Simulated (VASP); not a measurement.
# SbW2 (Fm-3m) in VASP: a series of runs, part 2 of 2

VASP 6.6.1. Earlier steps stand in the parts before.

## (5) Relaxation of cell and atoms, LDA

The input, INCAR:

```
SYSTEM = SbW2
  PREC = Accurate
  ENCUT = 600
  EDIFF = 1E-6
  ISMEAR = -1
  SIGMA = 0.05
  LREAL = .False.
  LASPH = .True.
  NELM = 100
  ALGO = Fast
  ISIF = 3
  LWAVE = .False.
  LCHARG = .False.
  GGA = CA
  IBRION = 2
  NSW = 60
  EDIFFG = -0.02
```

The input, KPOINTS:

```
regular mesh
0
Gamma
  7 7 7
  0 0 0
```

The input, POSCAR:

```
SbW2
1.0
    0.0000000000      3.1330100000      3.1330100000
    3.1330100000      0.0000000000      3.1330100000
    3.1330100000      3.1330100000      0.0000000000
Sb W
1 2
Direct
    0.5000000000      0.5000000000      0.5000000000
    0.2500000000      0.2500000000      0.2500000000
    0.7500000000      0.7500000000      0.7500000000
```

Potentials or basis: VASP PAW LDA potentials, release 64 (Sb, W_sv).

The run is started by

```bash
cat potpaw_LDA.64/Sb/POTCAR potpaw_LDA.64/W_sv/POTCAR > POTCAR
mpirun -np 1 vasp_std > vasp.out
```

OUTCAR:

```text
SYSTEM = SbW2
   PREC = Accurate
   ENCUT = 600
   EDIFF = 1E-6
   ISMEAR = -1
   LREAL = .False.
   LASPH = .True.
   NELM = 100
   ISIF = 3
   GGA = CA
   IBRION = 2
   NSW = 60
   EDIFFG = -0.02

 ion  position               nearest neighbor table
   1  0.500  0.500  0.500-   2 2.71   2 2.71   2 2.71   3 2.71   3 2.71   3 2.71   3 2.71   2 2.71

   2  0.250  0.250  0.250-   1 2.71   1 2.71   1 2.71   1 2.71   3 3.13   3 3.13   3 3.13   3 3.13
                             3 3.13   3 3.13
   3  0.750  0.750  0.750-   1 2.71   1 2.71   1 2.71   1 2.71   2 3.13   2 3.13   2 3.13   2 3.13
                             2 3.13   2 3.13

  LATTYP: Found a face centered cubic cell.
 ALAT       =     6.2660200000

  Lattice vectors:

 A1 = (   0.0000000000,   3.1330100000,   3.1330100000)
 A2 = (   3.1330100000,   0.0000000000,   3.1330100000)
 A3 = (   3.1330100000,   3.1330100000,   0.0000000000)

Analysis of symmetry for initial positions (statically):
=====================================================================
 Subroutine PRICEL returns:
 Original cell was already a primitive cell.

 Routine SETGRP: Setting up the symmetry group for a
 face centered cubic supercell.

 Subroutine GETGRP returns: Found 48 space group operations
 (whereof 48 operations were pure point group operations)
 out of a pool of 48 trial point group operations.
[... 168 lines left out ...]
  --------------------------------------------------------------------------------------
  -------------------------------------------------------------------------------------
  Total       -3.0868140     -3.0868140     -3.0868140      0.0000000     -0.0000000      0.0000000
  in kB      -80.4091943    -80.4091943    -80.4091943      0.0000000     -0.0000000      0.0000000
  external PRESSURE =     -80.4091943 kB  Pullay stress =       0.0000000 kB
[... 24 lines left out ...]
--------------------------------------- Ionic step        2  -------------------------------------------

 number of electron      32.9999997 magnetization

 E-fermi :  11.2565     XC(G=0): -12.7039

 val. band max:       11.2203496015   @ k =  -0.4286   0.1429   0.0000
 cond. band min:      11.2571089776   @ k =   0.2857   0.2857   0.0000
 fundamental gap:      0.0367593761
 Fermi energy:        11.2565018616

 k-point     1 :       0.0000    0.0000    0.0000
  band No.  band energies     occupation
      1     -62.1065      2.00000
      2     -62.0408      2.00000
      3     -26.8073      2.00000
      4     -26.8073      2.00000
      5     -26.8073      2.00000
      6     -26.4875      2.00000
[... 559 lines left out ...]
--------------------------------------- Ionic step        5  -------------------------------------------

 number of electron      32.9999997 magnetization

 Free energy of the ion-electron system (eV)
  ---------------------------------------------------
  ext. energy  EPLUGINS =         0.00000000
  ---------------------------------------------------
  free energy    TOTEN  =       -28.64305695 eV

  energy without entropy =      -28.60941681  energy(sigma->0) =      -28.62623688

 E-fermi :   9.7740     XC(G=0): -12.1561

 val. band max:        9.7475570185   @ k =  -0.4286   0.1429   0.0000
 cond. band min:       9.7750377822   @ k =   0.2857   0.2857   0.0000
 fundamental gap:      0.0274807637
 Fermi energy:         9.7740027067

 k-point     1 :       0.0000    0.0000    0.0000
  band No.  band energies     occupation
      1     -63.7665      2.00000
      2     -63.7275      2.00000
      3     -28.3540      2.00000
      4     -28.3540      2.00000
      5     -28.3540      2.00000
      6     -28.1309      2.00000
[... 479 lines left out ...]
  FREE ENERGIE OF THE ION-ELECTRON SYSTEM (eV)
  ---------------------------------------------------
  free  energy   TOTEN  =       -28.6430569517 eV

  energy  without entropy=      -28.6094168141  energy(sigma->0) =      -28.62623688

 reached required accuracy - stopping structural energy minimisation
```

CONTCAR:

```text
SbW2
   1.00000000000000
     0.0000000000000000    3.0855614070292963    3.0855614070292963
     3.0855614070292963   -0.0000000000000000    3.0855614070292963
     3.0855614070292963    3.0855614070292963    0.0000000000000000
  Sb              W
     1     2
Direct
     0.5000000000000000    0.5000000000000000    0.5000000000000000
     0.2500000000000000    0.2500000000000000    0.2500000000000000
     0.7500000000000000    0.7500000000000000    0.7500000000000000

  0.00000000E+00  0.00000000E+00  0.00000000E+00
  0.00000000E+00  0.00000000E+00  0.00000000E+00
  0.00000000E+00  0.00000000E+00  0.00000000E+00
```

It took 56 s on 1 thread of Intel Xeon 6975P-C (Granite Rapids), shared host; peak memory 0.2 GiB.

Results:

```yaml
Free_energy: -28.6431 eV
Relaxed_volume: 19.58 Å³/atom
Relaxed_cell: a = 4.364 Å, b = 4.364 Å, c = 4.364 Å, α = 60.00°, β = 60.00°, γ = 60.00°
Space_group_after_relaxing_to_0.05_Å: Fm-3m (No. 225)
Energy_gained_by_relaxing: 23.9 meV/atom
Ionic_steps: 5
Pressure_after_relaxing: 0.0 GPa
```

Step by step:
```
step  energy change (eV)  largest force (eV/Å)  pressure (GPa)  volume (Å³)
   1              0.0000                0.0000           -8.04        61.51
   2              0.3721                0.0000           26.28        52.79
   3             -0.0717                0.0000           -0.62        58.86
   4             -0.0717                0.0000            0.25        58.70
   5             -0.0718                0.0000           -0.03        58.75
```

Final structure:
```cif
data_structure
_symmetry_space_group_name_H-M 'P 1'
_symmetry_Int_Tables_number 1
_cell_length_a 4.3636
_cell_length_b 4.3636
_cell_length_c 4.3636
_cell_angle_alpha 60.000
_cell_angle_beta 60.000
_cell_angle_gamma 60.000
_cell_volume 58.75
loop_
_atom_site_label
_atom_site_type_symbol
_atom_site_fract_x
_atom_site_fract_y
_atom_site_fract_z
_atom_site_occupancy
Sb1 Sb 0.50000 0.50000 0.50000 1
W1 W 0.25000 0.25000 0.25000 1
W2 W 0.75000 0.75000 0.75000 1
```

Levels at points of the mesh, in eV from the Fermi level:
| k point | band 13 | band 14 | band 15 | band 16 | band 17 | band 18 | band 19 | band 20 |
| --- | --- | --- | --- | --- | --- | --- | --- | --- |
| (0.00, 0.00, 0.00) | -3.17 | -3.17 | 1.01 | 1.77 | 1.77 | 1.77 | 3.78 | 3.78 |

Caveat: the bands computed are all filled at some k points, so no gap is given. The run has no spin-orbit coupling, so splittings on Sb, W are missing.

## (6) Summary

```csv
task,level,potentials or basis,cell,cutoff (eV),smearing,pressure (GPa),relaxed volume (Å³/atom)
relaxation of cell and atoms,PBE,"VASP PAW PBE potentials, release 64 (Sb, W_sv)",relaxed,600,methfessel-paxton 0.1 eV,0.0,20.52
relaxation of the atoms,PBEsol,"VASP PAW PBE potentials, release 64 (Sb, W_sv)",atoms relaxed,520,methfessel-paxton 0.1 eV,-5.3,-
single point,PBE,"VASP PAW PBE potentials, release 64 (Sb, W_sv)",as given,520,tetrahedron,0.2,-
relaxation of cell and atoms,LDA,"VASP PAW LDA potentials, release 64 (Sb, W_sv)",relaxed,600,fermi-dirac 0.05 eV,0.0,19.58
```

Alike in all rows: no spin polarisation; k mesh 7 × 7 × 7.

Caveats: the bands computed are all filled at some k points, so no gap is given; the relaxation stopped at its first step, so nothing moved (some runs); the PAW data sets were made with another functional, which shifts forces and pressure a little (some runs).

Absolute energies hang on the potentials; compare differences alone.

Checking the settings:

There is a warning in the output of the VASP runs behind these results:

```
Your highest band is occupied at some k-points! Unless you are
performing a calculation for an insulator or semiconductor, without
unoccupied bands, you have included TOO FEW BANDS!! Please increase
the parameter NBANDS in file INCAR to ensure that the highest band
is unoccupied at all k-points. It is always recommended to include
a few unoccupied bands to accelerate the convergence of
molecular-dynamics runs (even for insulators or semiconductors),
since the presence of unoccupied bands improves wavefunction
prediction and helps to suppress 'band-crossings'.
```

With so few bands the highest one wasn't always empty. A run without an empty band can't tell whether further states should be occupied, and if they should, its results are off.

The runs in the next table were repeated with the change shown and all else as before. The warning no longer appears.

| run | change | quantity | first run | second run |
| --- | --- | --- | --- | --- |
| SbW2, PBEsol, 7×7×7 mesh, relaxed ions; its input isn't in this part, but step 6 uses its results | NBANDS default → 28 | pressure (GPa) | -5.27 | -5.24 |
| step 5: SbW2, LDA, 7×7×7 mesh, relaxed cell | NBANDS default → 28 | relaxed volume per atom (Å³) | 19.58 | 19.59 |
| SbW2, PBE, 7×7×7 mesh, fixed geometry; its input isn't in this part, but step 6 uses its results | NBANDS default → 28 | pressure (GPa) | 0.17 | 0.16 |
| SbW2, PBE, 7×7×7 mesh, relaxed cell; its input isn't in this part, but step 6 uses its results | NBANDS default → 28 | relaxed volume per atom (Å³) | 20.52 | 20.52 |

The changes in the table are small in absolute terms, which could only be known by checking.

All runs used VASP 6.6.1, the later ones in a build with local bug fixes. The second runs took 19 s to 91 s each on one core of an Intel Xeon, on a shared host.
